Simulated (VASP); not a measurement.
# Fe3Co2 (P6_3/mmc) in VASP: a series of runs

The runs below take Fe3Co2 through single point, relaxation of cell and atoms, with PBE.

All numbers are computed with VASP 6.6.1; they aren't measurements. Logs are shortened: lines on timing, memory, paths and dates and some standing lists are left out, and cuts for length are marked.

## Step 1: The cell of the first run

It takes space group P6_3/mmc (No. 194, hexagonal). Conventional cell: a = 2.528 Å, b = 2.528 Å, c = 19.845 Å, α = 90.00°, β = 90.00°, γ = 120.00°. Fe (site symmetry -6m2) has 12 Fe at 2.46 to 2.53 Å within 3.3 Å. Fe (site symmetry 3m) has 9 Fe at 2.46 to 2.53 Å and 3 Co at 2.46 Å within 3.3 Å. Co (site symmetry 3m) has 9 Co at 2.46 to 2.53 Å and 3 Fe at 2.46 Å within 3.3 Å.

## Step 2: Single point, PBE, collinear spin, ferromagnetic start

The input, INCAR:

```
SYSTEM = Fe3Co2
PREC = Accurate
ENCUT = 520
EDIFF = 1E-6
ISMEAR = 0
SIGMA = 0.1
LREAL = .False.
LASPH = .True.
NELM = 150
ALGO = Normal
ISIF = 2
LWAVE = .False.
LCHARG = .False.
ISPIN = 2
MAGMOM = 4 4 4 4 4 4 3 3 3 3
LORBIT = 11
LMAXMIX = 4
GGA = PE
NBANDS = 57
```

The input, KPOINTS:

```
regular mesh
0
Gamma
  6 6 1
  0 0 0
```

The input, POSCAR:

```
Fe3Co2
1.0
    2.5279777200      0.0000000000      0.0000000000
   -1.2639888600      2.1892929300      0.0000000000
    0.0000000000      0.0000000000     19.8449233500
Fe Co
6 4
Direct
    0.3333333300      0.6666666700      0.7500000000
    0.3333333300      0.6666666700      0.1500000000
    0.3333333300      0.6666666700      0.3500000000
    0.6666666700      0.3333333300      0.8500000000
    0.6666666700      0.3333333300      0.2500000000
    0.6666666700      0.3333333300      0.6500000000
    0.3333333300      0.6666666700      0.9500000000
    0.3333333300      0.6666666700      0.5500000000
    0.6666666700      0.3333333300      0.0500000000
    0.6666666700      0.3333333300      0.4500000000
```

Potentials or basis: VASP PAW PBE potentials, release 64 (Fe, Co).

Command:

```bash
> cat potpaw_PBE.64/Fe/POTCAR potpaw_PBE.64/Co/POTCAR > POTCAR
> mpirun -np 1 vasp_std > vasp.out
```

OUTCAR:

```text
SYSTEM = Fe3Co2
   PREC = Accurate
   ENCUT = 520
   EDIFF = 1E-6
   ISMEAR = 0
   LREAL = .False.
   LASPH = .True.
   NELM = 150
   ISIF = 2
   ISPIN = 2
   LORBIT = 11
   GGA = PE

 ion  position               nearest neighbor table
   1  0.333  0.667  0.750-   4 2.46   6 2.46   4 2.46   6 2.46   4 2.46   6 2.46
   2  0.333  0.667  0.150-   5 2.46   9 2.46   5 2.46   9 2.46   5 2.46   9 2.46
   3  0.333  0.667  0.350-   5 2.46  10 2.46   5 2.46  10 2.46   5 2.46  10 2.46
   4  0.667  0.333  0.850-   1 2.46   7 2.46   1 2.46   7 2.46   1 2.46   7 2.46
   5  0.667  0.333  0.250-   2 2.46   3 2.46   2 2.46   3 2.46   2 2.46   3 2.46
   6  0.667  0.333  0.650-   1 2.46   8 2.46   1 2.46   8 2.46   1 2.46   8 2.46
   7  0.333  0.667  0.950-   9 2.46   4 2.46   9 2.46   4 2.46   9 2.46   4 2.46
   8  0.333  0.667  0.550-  10 2.46   6 2.46  10 2.46   6 2.46  10 2.46   6 2.46
   9  0.667  0.333  0.050-   7 2.46   2 2.46   7 2.46   2 2.46   7 2.46   2 2.46
  10  0.667  0.333  0.450-   8 2.46   3 2.46   8 2.46   3 2.46   8 2.46   3 2.46

  LATTYP: Found a hexagonal cell.
 ALAT       =     2.5279777200
 C/A-ratio  =     7.8501179789

  Lattice vectors:

 A1 = (   2.5279777200,   0.0000000000,   0.0000000000)
 A2 = (  -1.2639888600,   2.1892929300,   0.0000000000)
 A3 = (   0.0000000000,   0.0000000000,  19.8449233500)

Analysis of symmetry for initial positions (statically):
=====================================================================
 Subroutine PRICEL returns:
 Original cell was already a primitive cell.

 Routine SETGRP: Setting up the symmetry group for a
 hexagonal supercell.

 Subroutine GETGRP returns: Found 24 space group operations
 (whereof 12 operations were pure point group operations)
 out of a pool of 24 trial point group operations.

The static configuration has the point symmetry D_3d.
 The point group associated with its full space group is D_6h.

Analysis of symmetry for dynamics (positions and initial velocities):
=====================================================================
 Subroutine PRICEL returns:
 Original cell was already a primitive cell.

 Routine SETGRP: Setting up the symmetry group for a
 hexagonal supercell.

 Subroutine GETGRP returns: Found 24 space group operations
 (whereof 12 operations were pure point group operations)
 out of a pool of 24 trial point group operations.

The dynamic configuration has the point symmetry D_3d.
 The point group associated with its full space group is D_6h.

Analysis of structural, dynamic, and magnetic symmetry:
=====================================================================
 Subroutine PRICEL returns:
 Original cell was already a primitive cell.

 Routine SETGRP: Setting up the symmetry group for a
 hexagonal supercell.

 Subroutine GETGRP returns: Found 24 space group operations
 (whereof 12 operations were pure point group operations)
 out of a pool of 24 trial point group operations.

The overall configuration has the point symmetry D_3d.
 The point group associated with its full space group is D_6h.

 Subroutine INISYM returns: Found 24 space group operations
 (whereof 12 operations are pure point group operations),
 and found     1 'primitive' translations

----------------------------------------------------------------------------------------

                                     Primitive cell

  volume of cell :     109.8314

  direct lattice vectors                    reciprocal lattice vectors
     2.527977720  0.000000000  0.000000000     0.395573107  0.228384239  0.000000000
    -1.263988860  2.189292930  0.000000000     0.000000000  0.456768478  0.000000000
     0.000000000  0.000000000 19.844923350     0.000000000  0.000000000  0.050390721

  length of vectors
     2.527977720  2.527977724 19.844923350     0.456768479  0.456768478  0.050390721

  position of ions in fractional coordinates (direct lattice)
     0.333333330  0.666666670  0.750000000
     0.333333330  0.666666670  0.150000000
     0.333333330  0.666666670  0.350000000
     0.666666670  0.333333330  0.850000000
[... 58 lines left out ...]

 spin component 1

 k-point     1 :       0.0000    0.0000    0.0000
  band No.  band energies     occupation
      1      -1.0164      1.00000
      2      -0.6191      1.00000
      3      -0.5765      1.00000
      4       0.5559      1.00000
      5       0.5643      1.00000
      6       1.9738      1.00000
[... 46 lines left out ...]
     53       7.1335      1.00000
     54       7.2026      1.00000
[... 340 lines left out ...]
     53      12.9276      0.00000
     54      13.0682      0.00000
 Fermi energy:         7.7806480226

 spin component 2

 k-point     1 :       0.0000    0.0000    0.0000
  band No.  band energies     occupation
      1      -0.8245      1.00000
      2      -0.4710      1.00000
      3      -0.3267      1.00000
      4       0.7599      1.00000
      5       0.8249      1.00000
      6       2.3896      1.00000
[... 46 lines left out ...]
     53       9.7265      0.00000
     54       9.7265      0.00000
[... 340 lines left out ...]
     53      13.9601      0.00000
     54      13.9601      0.00000
 [bands above 54 left out]

------------------------ aborting loop because EDIFF is reached ----------------------------------------

  FORCE on cell =-STRESS in cart. coord.  units (eV):
  Direction    XX          YY          ZZ          XY          YZ          ZX
  --------------------------------------------------------------------------------------
  -------------------------------------------------------------------------------------
  Total        4.6573345      4.6573346     13.3966724      0.0000000      0.0000000     -0.0000000
  in kB       67.9393636     67.9393639    195.4253850      0.0000000      0.0000000     -0.0000000
  external PRESSURE =     110.4347042 kB  Pullay stress =       0.0000000 kB

 VOLUME and BASIS-vectors are now :
 -----------------------------------------------------------------------------
  energy-cutoff  :      520.00
  volume of cell :      109.83
      direct lattice vectors                 reciprocal lattice vectors
     2.527977720  0.000000000  0.000000000     0.395573107  0.228384239  0.000000000
    -1.263988860  2.189292930  0.000000000     0.000000000  0.456768478  0.000000000
     0.000000000  0.000000000 19.844923350     0.000000000  0.000000000  0.050390721

 POSITION                                       TOTAL-FORCE (eV/Angst)
 -----------------------------------------------------------------------------------
     -0.00000      1.45953     14.88369        -0.000000      0.000000     -0.000000
     -0.00000      1.45953      2.97674         0.000000     -0.000000     -0.577828
     -0.00000      1.45953      6.94572         0.000000      0.000000      0.577828
      1.26399      0.72976     16.86818        -0.000000     -0.000000      0.577828
      1.26399      0.72976      4.96123         0.000000     -0.000000     -0.000000
      1.26399      0.72976     12.89920        -0.000000     -0.000000     -0.577828
     -0.00000      1.45953     18.85268        -0.000000      0.000000      0.348174
     -0.00000      1.45953     10.91471        -0.000000      0.000000     -0.348174
      1.26399      0.72976      0.99225         0.000000     -0.000000     -0.348174
      1.26399      0.72976      8.93022         0.000000      0.000000      0.348174
 -----------------------------------------------------------------------------------
    total drift:                               -0.000000      0.000000     -0.000001

  FREE ENERGIE OF THE ION-ELECTRON SYSTEM (eV)
  ---------------------------------------------------
  free  energy   TOTEN  =       -76.0525723856 eV

  energy  without entropy=      -75.9823359628  energy(sigma->0) =      -76.01745417

 total charge

# of ion       s       p       d       tot
------------------------------------------
    1        0.513   0.566   6.270   7.349
    2        0.507   0.551   6.267   7.325
    3        0.507   0.551   6.267   7.325
    4        0.507   0.551   6.267   7.325
    5        0.513   0.566   6.270   7.349
    6        0.507   0.551   6.267   7.325
    7        0.491   0.514   7.275   8.280
    8        0.491   0.514   7.275   8.280
    9        0.491   0.514   7.275   8.280
   10        0.491   0.514   7.275   8.280
--------------------------------------------------
tot          5.017   5.393  66.708  77.118

 magnetization (x)

# of ion       s       p       d       tot
------------------------------------------
    1       -0.018  -0.037   2.561   2.507
    2       -0.013  -0.032   2.539   2.493
    3       -0.013  -0.032   2.539   2.493
    4       -0.013  -0.032   2.539   2.493
    5       -0.018  -0.037   2.561   2.507
    6       -0.013  -0.032   2.539   2.493
    7       -0.018  -0.046   1.703   1.640
    8       -0.018  -0.046   1.703   1.640
    9       -0.018  -0.046   1.703   1.640
   10       -0.018  -0.046   1.703   1.640
--------------------------------------------------
tot         -0.161  -0.385  22.091  21.546
```

Run time: 6.7 min. Hardware: 1 thread of Intel Xeon 8259CL, shared host; peak memory 0.27 GiB.

Results:

```yaml
Free_energy: -76.0526 eV
Pressure: 11.0 GPa
Largest_force: 0.578 eV/Å
Net_moment: 21.63 μB per cell
Site_moments: Fe +2.51, +2.49 (equal values listed once); Co +1.64 μB
Valence_electrons_inside_the_program's_atomic_spheres: Fe 7.35, 7.33 (equal values listed once); Co 8.28
```

Forces on the atoms (eV/Å):
```
Fe   0.000  0.000  0.000
Fe   0.000  0.000 -0.578
Fe   0.000  0.000  0.578
Fe   0.000  0.000  0.578
Fe   0.000  0.000  0.000
Fe   0.000  0.000 -0.578
Co   0.000  0.000  0.348
Co   0.000  0.000 -0.348
Co   0.000  0.000 -0.348
Co   0.000  0.000  0.348
```

Levels at points of the mesh, in eV from the Fermi level:
Spin up:
```csv
k point,band 52,band 53,band 54,band 55,band 56,band 57
"(0.00, 0.00, 0.00)",-0.65,-0.65,-0.58,-0.58,-0.46,-0.45
"(0.50, 0.00, 0.00)",1.08,1.12,1.28,1.53,2.34,2.39
```
Spin down:
```csv
k point,band 28,band 29,band 30,band 31,band 32,band 33,band 34,band 35,band 36,band 37
"(0.00, 0.00, 0.00)",-0.17,-0.17,-0.14,-0.14,-0.14,-0.14,-0.09,-0.04,0.17,0.17
"(0.50, 0.00, 0.00)",0.21,0.25,0.27,0.34,0.43,0.58,0.77,1.16,1.17,1.27
```

Caveat: the k points lie up to 0.48 Å⁻¹ apart; the highest band isn't always empty, so the run may have too few bands.

## Step 3: Single point, PBE, collinear spin, ferromagnetic start

This run uses another cell than the first one, of 11.59 Å³/atom.

The input, INCAR:

```
ALGO = Normal
EDIFF = 1E-6
ENCUT = 520
GGA = PE
ISIF = 2
ISMEAR = 0
ISPIN = 2
LASPH = T
LCHARG = T
LELF = T
LMAXMIX = 4
LORBIT = 11
LREAL = F
LVHAR = T
LWAVE = F
MAGMOM = 4 4 4 4 4 4 3 3 3 3
NBANDS = 57
NELM = 150
PREC = Accurate
SIGMA = 0.1
```

The input, KPOINTS:

```
k-points
0
Gamma
  6 6 1
```

The input, POSCAR:

```
Fe3Co2
1.0
    2.5086239373      0.0000000000      0.0000000000
   -1.2543119687      2.1725320583      0.0000000000
    0.0000000000      0.0000000000     21.2624474825
Fe Co
6 4
Direct
    0.3333333333      0.6666666667      0.7500000000
    0.3333333333      0.6666666667      0.1472361282
    0.3333333333      0.6666666667      0.3527638718
    0.6666666667      0.3333333333      0.8527638718
    0.6666666667      0.3333333333      0.2500000000
    0.6666666667      0.3333333333      0.6472361282
    0.3333333333      0.6666666667      0.9530502880
    0.3333333333      0.6666666667      0.5469497120
    0.6666666667      0.3333333333      0.0469497120
    0.6666666667      0.3333333333      0.4530502880
```

Potentials or basis: VASP PAW PBE potentials, release 64 (Fe, Co).

Command:

```bash
> cat potpaw_PBE.64/Fe/POTCAR potpaw_PBE.64/Co/POTCAR > POTCAR
> mpirun -np 1 vasp_std > vasp.out
```

Run time: 7.2 min. Hardware: 1 thread of Intel Xeon 8259CL, shared host; peak memory 0.29 GiB.

The run converged. Its results:

```
Free energy                                           : -76.6281 eV
Pressure                                              : -0.5 GPa
Largest force                                         : 0.005 eV/Å
Net moment                                            : 22.05 μB per cell
Site moments                                          : Fe +2.56, +2.57 (equal values listed once); Co +1.67 μB
Valence electrons inside the program's atomic spheres : Fe 7.19; Co 8.23
```

Forces on the atoms (eV/Å):
```
Fe   0.000  0.000  0.000
Fe   0.000  0.000 -0.005
Fe   0.000  0.000  0.005
Fe   0.000  0.000  0.005
Fe   0.000  0.000  0.000
Fe   0.000  0.000 -0.005
Co   0.000  0.000  0.002
Co   0.000  0.000 -0.002
Co   0.000  0.000 -0.002
Co   0.000  0.000  0.002
```

Stress tensor (GPa, compression positive):
```
-0.41  0.00  0.00
 0.00 -0.41  0.00
 0.00  0.00 -0.79
```

Levels at points of the mesh, in eV from the Fermi level:
Spin up:
```tsv
k point	band 51	band 52	band 53	band 54	band 55	band 56	band 57
(0.00, 0.00, 0.00)	-0.95	-0.94	-0.94	-0.84	-0.84	-0.75	-0.75
(0.50, 0.00, 0.00)	1.06	1.09	1.12	1.27	1.48	2.25	2.26
```
Spin down:
```
           k point  band 27  band 28  band 29  band 30  band 31  band 32  band 33  band 34  band 35  band 36
(0.00, 0.00, 0.00)    -0.60    -0.41     0.01     0.01     0.04     0.04     0.06     0.06     0.09     0.09
(0.50, 0.00, 0.00)     0.22     0.26     0.26     0.38     0.40     0.41     0.69     0.97     1.14     1.19
```

Caveat: the k points lie up to 0.48 Å⁻¹ apart; the highest band isn't always empty, so the run may have too few bands.

## Step 4: Relaxation of cell and atoms, PBE, collinear spin, ferromagnetic start

The input, INCAR:

```
SYSTEM = Fe3Co2
  ALGO = Normal
  EDIFF = 1E-6
  EDIFFG = -0.04
  ENCUT = 600
  GGA = PE
  IBRION = 2
  ISIF = 3
  ISMEAR = 0
  ISPIN = 2
  LASPH = .True.
  LCHARG = .False.
  LMAXMIX = 4
  LORBIT = 11
  LREAL = .False.
  LWAVE = .False.
  MAGMOM = 4 4 4 4 4 4 3 3 3 3
  NELM = 150
  NSW = 90
  PREC = Accurate
  SIGMA = 0.1
```

The input, KPOINTS:

```
k-points
0
Gamma
  6 6 1
  0 0 0
```

The input, POSCAR:

```
Fe3Co2
1.0
    2.5279777200      0.0000000000      0.0000000000
   -1.2639888600      2.1892929300      0.0000000000
    0.0000000000      0.0000000000     19.8449233500
Fe Co
6 4
Direct
    0.3333333300      0.6666666700      0.7500000000
    0.3333333300      0.6666666700      0.1500000000
    0.3333333300      0.6666666700      0.3500000000
    0.6666666700      0.3333333300      0.8500000000
    0.6666666700      0.3333333300      0.2500000000
    0.6666666700      0.3333333300      0.6500000000
    0.3333333300      0.6666666700      0.9500000000
    0.3333333300      0.6666666700      0.5500000000
    0.6666666700      0.3333333300      0.0500000000
    0.6666666700      0.3333333300      0.4500000000
```

Command:

```bash
> cat potpaw_PBE.64/Fe/POTCAR potpaw_PBE.64/Co/POTCAR > POTCAR
> mpirun -np 1 vasp_std > vasp.out
```

Wall time 51 min (1 thread of Intel Xeon 8259CL, shared host); peak memory 0.31 GiB.

Results (log left out):

- Free energy: -76.6778 eV
- Relaxed volume: 11.58 Å³/atom
- Relaxed cell: a = 2.508 Å, b = 2.508 Å, c = 21.256 Å, α = 90.00°, β = 90.00°, γ = 120.00°
- Space group after relaxing (to 0.1 Å): P6_3/mmc (No. 194)
- Energy gained by relaxing: 60.3 meV/atom
- Ionic steps: 11
- Pressure after relaxing: -0.2 GPa
- Largest force after relaxing: 0.031 eV/Å
- Net moment: 22.22 μB per cell
- Site moments: Fe +2.59; Co +1.68 μB
- Valence electrons inside the program's atomic spheres: Fe 7.19; Co 8.23

Forces in eV/Å, atoms in the order of the input:
```
Fe   0.000  0.000  0.000
Fe   0.000  0.000 -0.031
Fe   0.000  0.000  0.031
Fe   0.000  0.000  0.031
Fe   0.000  0.000  0.000
Fe   0.000  0.000 -0.031
Co   0.000  0.000  0.003
Co   0.000  0.000 -0.003
Co   0.000  0.000 -0.003
Co   0.000  0.000  0.003
```

Stress tensor (GPa, compression positive):
```
-0.24  0.00  0.00
 0.00 -0.24  0.00
 0.00  0.00 -0.10
```

The path:
```csv
step,energy change (eV),largest force (eV/Å),pressure (GPa),volume (Å³)
1,0.0000,0.5805,11.25,109.83
2,-0.2420,0.4089,-10.10,122.48
3,-0.3684,0.4150,-3.32,117.63
4,-0.5653,0.3104,-2.03,116.78
5,-0.5863,0.2474,-1.47,116.47
6,-0.5870,0.2343,-1.25,116.40
7,-0.5969,0.0799,1.37,114.87
8,-0.5979,0.1171,0.79,115.21
9,-0.6022,0.0637,0.07,115.66
10,-0.6022,0.0631,0.05,115.69
11,-0.6032,0.0312,-0.19,115.80
```

Final structure:
```cif
data_structure
_symmetry_space_group_name_H-M 'P 1'
_symmetry_Int_Tables_number 1
_cell_length_a 2.5081
_cell_length_b 2.5081
_cell_length_c 21.2558
_cell_angle_alpha 90.000
_cell_angle_beta 90.000
_cell_angle_gamma 120.000
_cell_volume 115.80
loop_
_atom_site_label
_atom_site_type_symbol
_atom_site_fract_x
_atom_site_fract_y
_atom_site_fract_z
_atom_site_occupancy
Fe1 Fe 0.33333 0.66667 0.75000 1
Fe2 Fe 0.33333 0.66667 0.14735 1
Fe3 Fe 0.33333 0.66667 0.35265 1
Fe4 Fe 0.66667 0.33333 0.85265 1
Fe5 Fe 0.66667 0.33333 0.25000 1
Fe6 Fe 0.66667 0.33333 0.64735 1
Co1 Co 0.33333 0.66667 0.95302 1
Co2 Co 0.33333 0.66667 0.54698 1
Co3 Co 0.66667 0.33333 0.04698 1
Co4 Co 0.66667 0.33333 0.45302 1
```

Levels at points of the mesh, in eV from the Fermi level:
Spin up:
```
           k point  band 53  band 54  band 55  band 56  band 57  band 58
(0.00, 0.00, 0.00)    -0.94    -0.84    -0.84    -0.75    -0.75    -0.75
(0.50, 0.00, 0.00)     1.12     1.27     1.48     2.25     2.27     3.07
```
Spin down:
| k point | band 29 | band 30 | band 31 | band 32 | band 33 | band 34 |
| --- | --- | --- | --- | --- | --- | --- |
| (0.00, 0.00, 0.00) | 0.01 | 0.01 | 0.05 | 0.05 | 0.07 | 0.07 |
| (0.50, 0.00, 0.00) | 0.27 | 0.39 | 0.41 | 0.42 | 0.70 | 0.98 |

Caveat: the k points lie up to 0.48 Å⁻¹ apart in the final cell; the bands computed are all filled at some k points, so no gap is given.

## Step 5: Overview

```csv
task,cell,cutoff (eV),pressure (GPa),moment (μB),largest force (eV/Å)
single point,"a = 2.528, b = 2.528, c = 19.845 Å, angles 90.0, 90.0, 120.0°, 10 atoms, atomic positions A",520,11.0,21.63,0.58
single point,"a = 2.509, b = 2.509, c = 21.262 Å, angles 90.0, 90.0, 120.0°, 10 atoms, atomic positions B",520,-0.5,22.05,0.01
relaxation of cell and atoms,"relaxed from a = 2.528, b = 2.528, c = 19.845 Å, angles 90.0, 90.0, 120.0°, 10 atoms, atomic positions A",600,-0.2,22.22,0.03
```

Alike in all rows: level PBE; potentials or basis VASP PAW PBE potentials, release 64 (Fe, Co); spin collinear, ferromagnetic start; k mesh 6 × 6 × 1; smearing gaussian 0.1 eV.

Caveats: all runs use coarse meshes; the highest band isn't always empty, so the run may have too few bands (at least some runs); the bands computed are all filled at some k points, so no gap is given (at least some runs).

Absolute energies hang on the potentials; compare differences alone.

Follow-up:

There is a warning in the output of some of the VASP runs behind these results:

```
Your highest band is occupied at some k-points! Unless you are
performing a calculation for an insulator or semiconductor, without
unoccupied bands, you have included TOO FEW BANDS!! Please increase
the parameter NBANDS in file INCAR to ensure that the highest band
is unoccupied at all k-points. It is always recommended to include
a few unoccupied bands to accelerate the convergence of
molecular-dynamics runs (even for insulators or semiconductors),
since the presence of unoccupied bands improves wavefunction
prediction and helps to suppress 'band-crossings'.
```

With so few bands the highest one wasn't always empty. A run without an empty band can't tell whether further states should be occupied, and if they should, its results are off.

Each run in the table below was done again with the change shown and all else as before. The warning no longer appears. No other runs are compared here.

| run | change | quantity | first run | second run |
| --- | --- | --- | --- | --- |
| Fe3Co2, PBE, 6×6×1 mesh, input cell of 11.59 Å³ per atom | NBANDS 57 → 80 | size of the cell's net moment (μB) | 22.05 | 22.22 |
| Fe3Co2, PBE, 6×6×1 mesh, input cell of 10.98 Å³ per atom | NBANDS 57 → 80 | size of the cell's net moment (μB) | 21.63 | 21.76 |

As far as this setting goes, the second runs' values are the better ones. The other settings and the input cells are as before, and weren't tested. What the text above works out from the first values needs another look.

All runs used VASP 6.6.1, the later ones in a build with local bug fixes that don't change this comparison. The second runs took 205 s to 230 s each on one core of an Intel Xeon, on a shared host.
